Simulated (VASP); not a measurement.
# AgCl (Chlorargyrite) with r2SCAN + rVV10: from relaxation to properties, part 4 of 5

Aim: relax AgCl (Chlorargyrite), then compute properties on the relaxed cell. The start is a cell from a database of measured crystal structures.

VASP 6.6.1; r2SCAN with rVV10; plane waves and PAW (Ag, Cl).

So far, gap on the k-mesh (eV): step 2 (relaxing cell and atoms (r2SCAN + rVV10)) 1.44; step 6 (density of states (r2SCAN + rVV10)) 1.36. The relaxed cell has a = 5.496 Å (conventional setting).

The database entry behind the starting cell differs from later determinations by our own check (an axis about 1.4 % short against later determinations), so it need not match the best structure at ambient conditions.

### Step 7. Dielectric tensor and Born charges (r2SCAN + rVV10)

The response to a static field gives the electronic dielectric tensor and the Born charges. It needs tightly converged orbitals, hence the small EDIFF.

INCAR reads:

```
SYSTEM = AgCl
PREC = Accurate
ENCUT = 400
EDIFF = 1E-07
NELM = 100
ISMEAR = 0
SIGMA = 0.01
LREAL = .FALSE.
ALGO = Normal
METAGGA = R2SCAN
LUSE_VDW = .TRUE.
IVDW_NL = 2
BPARAM = 11.95
CPARAM = 0.0093
LASPH = .TRUE.
NBANDS = 15
LORBIT = 11
LWAVE = .FALSE.
LCHARG = .FALSE.
LCALCEPS = .TRUE.
LPEAD = .TRUE.
```

POSCAR reads:

```
AgCl
1.0
    0.0000000000      2.7478564130      2.7478564130
    2.7478564130      0.0000000000      2.7478564130
    2.7478564130      2.7478564130      0.0000000000
Ag Cl
1 1
Direct
    0.0000000000      0.0000000000      0.0000000000
    0.5000000000      0.5000000000      0.5000000000
```

KPOINTS reads:

```
Automatic mesh
0
Gamma
6 6 6
0 0 0
```

Potentials, in the order of the species: Ag and Cl (PBE family, release 64).

Run with:

```
$ mpirun -np 2 vasp_std
```

Output:

```text
[banner, memory and clock lines left out]
running    2 mpi-ranks, on    1 nodes
 distrk:  each k-point on    2 cores,    1 groups
 distr:  one band on    1 cores,    2 groups

 POSCAR found type information on POSCAR AgCl
 POSCAR found :  2 types and       2 ions
 [... a notice as in an earlier step ...]

 [... a notice as in an earlier step ...]

 LDA part: xc-table for (None), standard interpolation
 [... a notice as in an earlier step ...]

 POSCAR, INCAR and KPOINTS ok, starting setup
 FFT: planning ... GRIDC
 FFT: planning ... GRID_SOFT
 FFT: planning ... GRID
 WAVECAR not read
 entering main loop
       N       E                     dE             d eps       ncg     rms          rms(c)
Total rVV10 correction in eV:      0.5283850    21.5737324
DAV:   1     0.572179916391E+02    0.57218E+02   -0.73635E+03   536   0.821E+02
DAV:   2    -0.306197029932E+02   -0.87838E+02   -0.82083E+02   672   0.201E+02
DAV:   3    -0.331496776369E+02   -0.25300E+01   -0.25260E+01   648   0.367E+01
DAV:   4    -0.331668846168E+02   -0.17207E-01   -0.17206E-01   648   0.317E+00
DAV:   5    -0.331671458785E+02   -0.26126E-03   -0.26126E-03   616   0.382E-01    0.706E+00
Total rVV10 correction in eV:      0.5277279    21.5737320
DAV:   6    -0.281631784898E+02    0.50040E+01   -0.36404E+00   512   0.197E+01    0.631E+00
Total rVV10 correction in eV:      0.5332272    21.5737320
DAV:   7    -0.281029591197E+02    0.60219E-01   -0.16808E-01   584   0.412E+00    0.401E+00
Total rVV10 correction in eV:      0.5417164    21.5737320
DAV:   8    -0.280912426307E+02    0.11716E-01   -0.11393E-01   560   0.380E+00    0.794E-01
Total rVV10 correction in eV:      0.5438905    21.5737320
DAV:   9    -0.280922810202E+02   -0.10384E-02   -0.40537E-03   656   0.670E-01    0.386E-01
Total rVV10 correction in eV:      0.5433292    21.5737320
DAV:  10    -0.280916444569E+02    0.63656E-03   -0.14974E-03   600   0.417E-01    0.130E-01
Total rVV10 correction in eV:      0.5429863    21.5737320
DAV:  11    -0.280916060040E+02    0.38453E-04   -0.55273E-04   616   0.189E-01    0.397E-02
Total rVV10 correction in eV:      0.5430086    21.5737320
DAV:  12    -0.280916032333E+02    0.27707E-05   -0.12523E-05   600   0.348E-02    0.235E-02
Total rVV10 correction in eV:      0.5431319    21.5737320
DAV:  13    -0.280916026344E+02    0.59893E-06   -0.21379E-05   600   0.501E-02    0.644E-03
Total rVV10 correction in eV:      0.5431167    21.5737320
DAV:  14    -0.280916023881E+02    0.24630E-06   -0.82687E-07   608   0.103E-02    0.209E-03
Total rVV10 correction in eV:      0.5431107    21.5737320
DAV:  15    -0.280916022545E+02    0.13357E-06   -0.11740E-07   352   0.350E-03    0.282E-04
Total rVV10 correction in eV:      0.5431107    21.5737320
DAV:  16    -0.280916022468E+02    0.76961E-08   -0.44826E-09   304   0.605E-04
|                                                                             |
|           W    W    AA    RRRRR   N    N  II  N    N   GGGG   !!!           |
|           W    W   A  A   R    R  NN   N  II  NN   N  G    G  !!!           |
|           W    W  A    A  R    R  N N  N  II  N N  N  G       !!!           |
|           W WW W  AAAAAA  RRRRR   N  N N  II  N  N N  G  GGG   !            |
|           WW  WW  A    A  R   R   N   NN  II  N   NN  G    G                |
|           W    W  A    A  R    R  N    N  II  N    N   GGGG   !!!           |
|                                                                             |
|     One or more components of EFIELD_PEAD are too large for comfort. In     |
|     all probability, you are too near to the onset of Zener tunneling.      |
|                                                                             |
|          e |E dot A_1| =  0.00000 > 1/10, E_g/N_1 =  0.02272                |
|          e |E dot A_2| =  0.02748 > 1/10, E_g/N_2 =  0.02272                |
|          e |E dot A_3| =  0.02748 > 1/10, E_g/N_3 =  0.02272                |
|                                                                             |
|     Possible SOLUTIONS:                                                     |
|      ) Choose a smaller electric field.                                     |
|      ) Use a less dense grid of k-points.                                   |
|                                                                             |

       N       E                     dE             d eps       ncg     rms          rms(c)
SDA:   1    -0.280916017951E+02   -0.28092E+02   -0.27331E-09  1088   0.683E-09   0.000E+00
Total rVV10 correction in eV:      0.5431099    21.5737320
DMP:   2    -0.280916017844E+02    0.10685E-07   -0.35218E-09  1088   0.703E-09   0.465E-09
 final diagonalization occupied
 p_tot=( -0.192E+02 -0.192E+02 -0.192E+02 )
Total rVV10 correction in eV:      0.5431103    21.5737320
       N       E                     dE             d eps       ncg     rms          rms(c)
Total rVV10 correction in eV:      0.5431102    21.5737320
 p_tot=( -0.192E+02 -0.192E+02 -0.192E+02 )
dp_tot=(  0.000E+00  0.000E+00  0.000E+00 )  diag[e(oo)]=(  1.00000    ---      ---   )
SDA:   1    -0.280916017845E+02    0.10586E-07   -0.30999E-04  1088   0.775E-04   0.000E+00
Total rVV10 correction in eV:      0.5431103    21.5737320
 p_tot=( -0.192E+02 -0.192E+02 -0.192E+02 )
dp_tot=(  0.310E-02  0.830E-06  0.830E-06 )  diag[e(oo)]=(  2.35177    ---      ---   )
DMP:   2    -0.280916257134E+02   -0.23929E-04   -0.18874E-04  1088   0.253E-04   0.421E-04
Total rVV10 correction in eV:      0.5431101    21.5737320
 p_tot=( -0.192E+02 -0.192E+02 -0.192E+02 )
dp_tot=(  0.640E-02  0.174E-05  0.174E-05 )  diag[e(oo)]=(  3.78869    ---      ---   )
DMP:   3    -0.280916373895E+02   -0.11676E-04   -0.50637E-05  1088   0.684E-05   0.112E-04
Total rVV10 correction in eV:      0.5431099    21.5737320
 p_tot=( -0.192E+02 -0.192E+02 -0.192E+02 )
dp_tot=(  0.838E-02  0.235E-05  0.235E-05 )  diag[e(oo)]=(  4.65597    ---      ---   )
DMP:   4    -0.280916399208E+02   -0.25313E-05   -0.24839E-05  1088   0.621E-05  -0.461E-08
Total rVV10 correction in eV:      0.5431098    21.5737320
 p_tot=( -0.192E+02 -0.192E+02 -0.192E+02 )
dp_tot=(  0.899E-02  0.260E-05  0.260E-05 )  diag[e(oo)]=(  4.92016    ---      ---   )
DMP:   5    -0.280916415034E+02   -0.15827E-05   -0.17825E-05  1088   0.358E-05   0.170E-05
Total rVV10 correction in eV:      0.5431097    21.5737320
 p_tot=( -0.192E+02 -0.192E+02 -0.192E+02 )
dp_tot=(  0.883E-02  0.263E-05  0.263E-05 )  diag[e(oo)]=(  4.85066    ---      ---   )
DMP:   6    -0.280916425898E+02   -0.10864E-05   -0.69711E-06  1088   0.124E-05   0.968E-06
Total rVV10 correction in eV:      0.5431097    21.5737320
 p_tot=( -0.192E+02 -0.192E+02 -0.192E+02 )
[...]
N       E                     dE             d eps       ncg     rms          rms(c)
Total rVV10 correction in eV:      0.5431102    21.5737320
 p_tot=( -0.192E+02 -0.192E+02 -0.192E+02 )
dp_tot=(  0.000E+00  0.000E+00  0.000E+00 )  diag[e(oo)]=(    ---    1.00000    ---   )
SDA:   1    -0.280916017908E+02   -0.79899E-09   -0.31000E-04  1088   0.775E-04   0.000E+00
Total rVV10 correction in eV:      0.5431103    21.5737320
 p_tot=( -0.192E+02 -0.192E+02 -0.192E+02 )
dp_tot=(  0.616E-06  0.310E-02  0.768E-06 )  diag[e(oo)]=(    ---    2.35178    ---   )
DMP:   2    -0.280916257150E+02   -0.23924E-04   -0.18875E-04  1088   0.253E-04   0.421E-04
Total rVV10 correction in eV:      0.5431101    21.5737320
 p_tot=( -0.192E+02 -0.192E+02 -0.192E+02 )
dp_tot=(  0.945E-06  0.640E-02  0.132E-05 )  diag[e(oo)]=(    ---    3.78872    ---   )
DMP:   3    -0.280916373914E+02   -0.11676E-04   -0.50637E-05  1088   0.684E-05   0.112E-04
Total rVV10 correction in eV:      0.5431099    21.5737320
 p_tot=( -0.192E+02 -0.192E+02 -0.192E+02 )
dp_tot=(  0.823E-06  0.838E-02  0.142E-05 )  diag[e(oo)]=(    ---    4.65600    ---   )
DMP:   4    -0.280916399228E+02   -0.25314E-05   -0.24838E-05  1088   0.621E-05  -0.489E-08
Total rVV10 correction in eV:      0.5431098    21.5737320
 p_tot=( -0.192E+02 -0.192E+02 -0.192E+02 )
dp_tot=(  0.507E-06  0.899E-02  0.129E-05 )  diag[e(oo)]=(    ---    4.92019    ---   )
DMP:   5    -0.280916415054E+02   -0.15826E-05   -0.17825E-05  1088   0.358E-05   0.170E-05
Total rVV10 correction in eV:      0.5431097    21.5737320
 p_tot=( -0.192E+02 -0.192E+02 -0.192E+02 )
dp_tot=(  0.258E-06  0.883E-02  0.117E-05 )  diag[e(oo)]=(    ---    4.85069    ---   )
DMP:   6    -0.280916425916E+02   -0.10862E-05   -0.69712E-06  1088   0.124E-05   0.968E-06
Total rVV10 correction in eV:      0.5431097    21.5737320
 p_tot=( -0.192E+02 -0.192E+02 -0.192E+02 )
dp_tot=(  0.163E-06  0.851E-02  0.114E-05 )  diag[e(oo)]=(    ---    4.71305    ---   )
DMP:   7    -0.280916429260E+02   -0.33436E-06   -0.25234E-06  1088   0.669E-06  -0.742E-07
Total rVV10 correction in eV:      0.5431097    21.5737320
 p_tot=( -0.192E+02 -0.192E+02 -0.192E+02 )
dp_tot=(  0.180E-06  0.834E-02  0.117E-05 )  diag[e(oo)]=(    ---    4.63516    ---   )
DMP:   8    -0.280916430422E+02   -0.11619E-06   -0.16630E-06  1088   0.441E-06  -0.494E-07
Total rVV10 correction in eV:      0.5431097    21.5737320
 p_tot=( -0.192E+02 -0.192E+02 -0.192E+02 )
dp_tot=(  0.241E-06  0.831E-02  0.122E-05 )  diag[e(oo)]=(    ---    4.62432    ---   )
DMP:   9    -0.280916431339E+02   -0.91695E-07   -0.96292E-07  1088   0.218E-06   0.442E-07
 final diagonalization full
 p_tot=( -0.192E+02 -0.192E+02 -0.192E+02 )
dp_tot=(  0.297E-06  0.835E-02  0.125E-05 )  diag[e(oo)]=(    ---    4.64015    ---   )
Total rVV10 correction in eV:      0.5431097    21.5737320
Total rVV10 correction in eV:      0.5431103    21.5737320
|                                                                             |
|           W    W    AA    RRRRR   N    N  II  N    N   GGGG   !!!           |
|           W    W   A  A   R    R  NN   N  II  NN   N  G    G  !!!           |
|           W    W  A    A  R    R  N N  N  II  N N  N  G       !!!           |
|           W WW W  AAAAAA  RRRRR   N  N N  II  N  N N  G  GGG   !            |
|           WW  WW  A    A  R   R   N   NN  II  N   NN  G    G                |
|           W    W  A    A  R    R  N    N  II  N    N   GGGG   !!!           |
|                                                                             |
|     One or more components of EFIELD_PEAD are too large for comfort. In     |
|     all probability, you are too near to the onset of Zener tunneling.      |
|                                                                             |
|          e |E dot A_1| =  0.02748 > 1/10, E_g/N_1 =  0.02272                |
|          e |E dot A_2| =  0.02748 > 1/10, E_g/N_2 =  0.02272                |
|          e |E dot A_3| =  0.00000 > 1/10, E_g/N_3 =  0.02272                |
|                                                                             |
|     Possible SOLUTIONS:                                                     |
|      ) Choose a smaller electric field.                                     |
|      ) Use a less dense grid of k-points.                                   |
|                                                                             |

       N       E                     dE             d eps       ncg     rms          rms(c)
Total rVV10 correction in eV:      0.5431103    21.5737320
SDA:   1    -0.280916016816E+02    0.41361E-04   -0.61758E-08  1088   0.154E-07   0.000E+00
Total rVV10 correction in eV:      0.5431103    21.5737320
[... 3 lines left out ...]
 final diagonalization occupied
 p_tot=( -0.192E+02 -0.192E+02 -0.192E+02 )
Total rVV10 correction in eV:      0.5431103    21.5737320
       N       E                     dE             d eps       ncg     rms          rms(c)
Total rVV10 correction in eV:      0.5431102    21.5737320
 p_tot=( -0.192E+02 -0.192E+02 -0.192E+02 )
dp_tot=(  0.000E+00  0.000E+00  0.000E+00 )  diag[e(oo)]=(    ---      ---    1.00000 )
SDA:   1    -0.280916017893E+02   -0.15132E-08   -0.30999E-04  1088   0.775E-04   0.000E+00
Total rVV10 correction in eV:      0.5431103    21.5737320
 p_tot=( -0.192E+02 -0.192E+02 -0.192E+02 )
dp_tot=(  0.998E-06  0.828E-06  0.310E-02 )  diag[e(oo)]=(    ---      ---    2.35177 )
DMP:   2    -0.280916257132E+02   -0.23924E-04   -0.18874E-04  1088   0.253E-04   0.421E-04
Total rVV10 correction in eV:      0.5431101    21.5737320
 p_tot=( -0.192E+02 -0.192E+02 -0.192E+02 )
dp_tot=(  0.142E-05  0.102E-05  0.640E-02 )  diag[e(oo)]=(    ---      ---    3.78867 )
DMP:   3    -0.280916373892E+02   -0.11676E-04   -0.50636E-05  1088   0.684E-05   0.112E-04
Total rVV10 correction in eV:      0.5431099    21.5737320
 p_tot=( -0.192E+02 -0.192E+02 -0.192E+02 )
dp_tot=(  0.130E-05  0.666E-06  0.838E-02 )  diag[e(oo)]=(    ---      ---    4.65593 )
DMP:   4    -0.280916399206E+02   -0.25314E-05   -0.24839E-05  1088   0.621E-05  -0.456E-08
Total rVV10 correction in eV:      0.5431098    21.5737320
 p_tot=( -0.192E+02 -0.192E+02 -0.192E+02 )
dp_tot=(  0.107E-05  0.245E-06  0.899E-02 )  diag[e(oo)]=(    ---      ---    4.92011 )
DMP:   5    -0.280916415033E+02   -0.15828E-05   -0.17825E-05  1088   0.358E-05   0.170E-05
Total rVV10 correction in eV:      0.5431097    21.5737320
 p_tot=( -0.192E+02 -0.192E+02 -0.192E+02 )
dp_tot=(  0.970E-06  0.226E-07  0.883E-02 )  diag[e(oo)]=(    ---      ---    4.85061 )
DMP:   6    -0.280916425895E+02   -0.10862E-05   -0.69709E-06  1088   0.124E-05   0.968E-06
Total rVV10 correction in eV:      0.5431097    21.5737320
 p_tot=( -0.192E+02 -0.192E+02 -0.192E+02 )
dp_tot=(  0.997E-06 -0.109E-07  0.851E-02 )  diag[e(oo)]=(    ---      ---    4.71298 )
DMP:   7    -0.280916429239E+02   -0.33437E-06   -0.25233E-06  1088   0.669E-06  -0.742E-07
Total rVV10 correction in eV:      0.5431097    21.5737320
 p_tot=( -0.192E+02 -0.192E+02 -0.192E+02 )
dp_tot=(  0.106E-05  0.392E-07  0.834E-02 )  diag[e(oo)]=(    ---      ---    4.63509 )
DMP:   8    -0.280916430401E+02   -0.11620E-06   -0.16628E-06  1088   0.441E-06  -0.495E-07
Total rVV10 correction in eV:      0.5431097    21.5737320
 p_tot=( -0.192E+02 -0.192E+02 -0.192E+02 )
dp_tot=(  0.109E-05  0.101E-06  0.831E-02 )  diag[e(oo)]=(    ---      ---    4.62426 )
DMP:   9    -0.280916431318E+02   -0.91743E-07   -0.96282E-07  1088   0.218E-06   0.442E-07
 final diagonalization full
 p_tot=( -0.192E+02 -0.192E+02 -0.192E+02 )
dp_tot=(  0.111E-05  0.148E-06  0.835E-02 )  diag[e(oo)]=(    ---      ---    4.64009 )
Total rVV10 correction in eV:      0.5431097    21.5737320
Total rVV10 correction in eV:      0.5431103    21.5737320
Total rVV10 correction in eV:      0.5431103    21.5737320
Total rVV10 correction in eV:      0.5431103    21.5737320
   1 F= -.28091643E+02 E0= -.28091643E+02  d E =-.347769E-15
```

The job ended after 32 min (2 MPI ranks of AMD EPYC 7R43, shared host; peak memory 0.46 GiB).

Parts of OUTCAR (step 7):

```text
   k-points           NKPTS =     16   k-points in BZ     NKDIM =     16   number of bands    NBANDS=     16

   NELECT =      18.0000    total number of electrons

            Ionic dipole moment: p[ion]=(   -19.23499   -19.23499   -19.23499 ) |e| Angst

 Total electronic dipole moment: p[elc]=(     0.00000     0.00000     0.00835 ) |e| Angst

 MACROSCOPIC STATIC DIELECTRIC TENSOR (including local field effects)
 ------------------------------------------------------
           4.640125    -0.000000     0.000000
          -0.000000     4.640125    -0.000000
           0.000000     0.000000     4.640125
 ------------------------------------------------------

 PIEZOELECTRIC TENSOR (including local field effects) (C/m^2)
          XX          YY          ZZ          XY          YZ          ZX
  --------------------------------------------------------------------------------
  x     0.00000     0.00000     0.00000     0.00000     0.00000     0.00000
  y     0.00000     0.00000     0.00000     0.00000     0.00000     0.00000
  z     0.00000     0.00000     0.00000     0.00000     0.00000     0.00000

 BORN EFFECTIVE CHARGES (including local field effects) (in |e|, cummulative output)
 ---------------------------------------------------------------------------------
 ion    1
    1     1.51395     0.00000     0.00000
    2     0.00000     1.51395    -0.00000
    3     0.00000    -0.00000     1.51395
 ion    2
    1    -1.51395    -0.00000    -0.00000
    2    -0.00000    -1.51395    -0.00000
    3     0.00000     0.00000    -1.51395

  Total       -0.0089525     -0.0089525     -0.0089525     -0.0000000      0.0000000     -0.0000000
  in kB       -0.3456545     -0.3456545     -0.3456545     -0.0000000      0.0000000     -0.0000000
  external PRESSURE =      -0.3456545 kB  Pullay stress =       0.0000000 kB

 POSITION                                       TOTAL-FORCE (eV/Angst)
 -----------------------------------------------------------------------------------
      0.00000      0.00000      0.00000         0.000000      0.000000      0.000000
      2.74786      2.74786      2.74786         0.000000     -0.000000     -0.000000
 -----------------------------------------------------------------------------------
    total drift:                                0.000000      0.000000      0.000000

[... 6 parts as in an earlier step ...]

[... 4 further parts left out ...]
```

Energies printed during the response cycles are not total energies of the cell. The log warns that the applied field is near the limit of Zener tunnelling for this mesh, so the response is less certain.

Numbers from this step:

```yaml
bands: 16
irreducible_k_points: 16
```

Electronic dielectric tensor with local fields:

```
4.64 0.00 0.00
0.00 4.64 0.00
0.00 0.00 4.64
```

Born effective charge (e), principal values of the symmetric part by kind of site:

```
atom  atoms with these values    low  middle   high   mean
 Ag1                        1   1.51    1.51   1.51   1.51
 Cl2                        1  -1.51   -1.51  -1.51  -1.51
```

In full for Cl2:

```
-1.51  0.00  0.00
 0.00 -1.51  0.00
 0.00  0.00 -1.51
```

The Born charges sum to zero; the printed set may have that rule imposed, so this is no test. The mean Born charge of Cl, -1.51 e, exceeds its nominal -1, the mark of charge that flows along bonds as atoms move.

### Correction: the field's strength, and how tightly its response was converged

The log of the dielectric run in step 7 has this warning:

```text
 -----------------------------------------------------------------------------
|                                                                             |
|           W    W    AA    RRRRR   N    N  II  N    N   GGGG   !!!           |
|           W    W   A  A   R    R  NN   N  II  NN   N  G    G  !!!           |
|           W    W  A    A  R    R  N N  N  II  N N  N  G       !!!           |
|           W WW W  AAAAAA  RRRRR   N  N N  II  N  N N  G  GGG   !            |
|           WW  WW  A    A  R   R   N   NN  II  N   NN  G    G                |
|           W    W  A    A  R    R  N    N  II  N    N   GGGG   !!!           |
|                                                                             |
|     One or more components of EFIELD_PEAD are too large for comfort. In     |
|     all probability, you are too near to the onset of Zener tunneling.      |
|                                                                             |
|          e |E dot A_1| =  0.00000 > 1/10, E_g/N_1 =  0.02272                |
|          e |E dot A_2| =  0.02748 > 1/10, E_g/N_2 =  0.02272                |
|          e |E dot A_3| =  0.02748 > 1/10, E_g/N_3 =  0.02272                |
|                                                                             |
|     Possible SOLUTIONS:                                                     |
|      ) Choose a smaller electric field.                                     |
|      ) Use a less dense grid of k-points.                                   |
|                                                                             |
 -----------------------------------------------------------------------------
```

A finite field only has a stable state while its potential drop over the cells that the k mesh samples stays well below the gap. This field is past VASP's margin for that.

The rerun applies a weaker field. A weak field changes the energy so little that EDIFF has to be far tighter too. Changes to INCAR:

```diff
-EDIFF = 1E-07
+EDIFF = 1E-11
-NELM = 100
+NELM = 500
+EFIELD_PEAD = 0.002 0.002 0.002
```

Before and after:

| run | field (eV/Å) | ε∞ xx | Born charge xx of the first Ag (e) | Born charge xx of the first Cl (e) | wall time |
| --- | --- | --- | --- | --- | --- |
| first run | 0.01 | 4.640 | 1.514 | -1.514 | 32 min |
| tighter thresholds | 0.01 | 4.616 | 1.391 | -1.391 | 16 min |
| test | 0.004 | 4.616 | 1.392 | -1.392 | 17 min |
| rerun | 0.002 | 4.616 | 1.391 | -1.391 | 14 min |

The last two rows agree within 0.001 in ε∞ and 0.001 e, so these results are converged in this setting to about that. The warning on the field is gone from the rerun's log. The first run was on 2 MPI ranks of AMD EPYC 7R43 (Zen 3), shared host. The new runs used another build of VASP 6.6.1, on 8 MPI ranks of AMD EPYC (Zen 3) in a virtual machine, shared host.

The Born charge xx of the first Ag goes from 1.514 to 1.391 e (-8.1 %) and the Born charge xx of the first Cl goes from -1.514 to -1.391 e (-8.1 %). The second row already has most of that change, so it comes mainly from how the first run was converged. The new values replace the first ones. The other numbers above are still those of the first settings.

(Continued in part 5 of 5.)

[Lines on the potential files, build, host, timing and source positions are cut from VASP's logs without a mark.]

[Logs are printed without paths, hosts, clocks, repeated set-up lines and the standing remarks that a program may print on its own settings, such as how far it seeks lower states.]

[Hosts, paths, dates, database ids (printed as entryN), source tags and the programs' standing remarks are cut or masked in the printed files.]
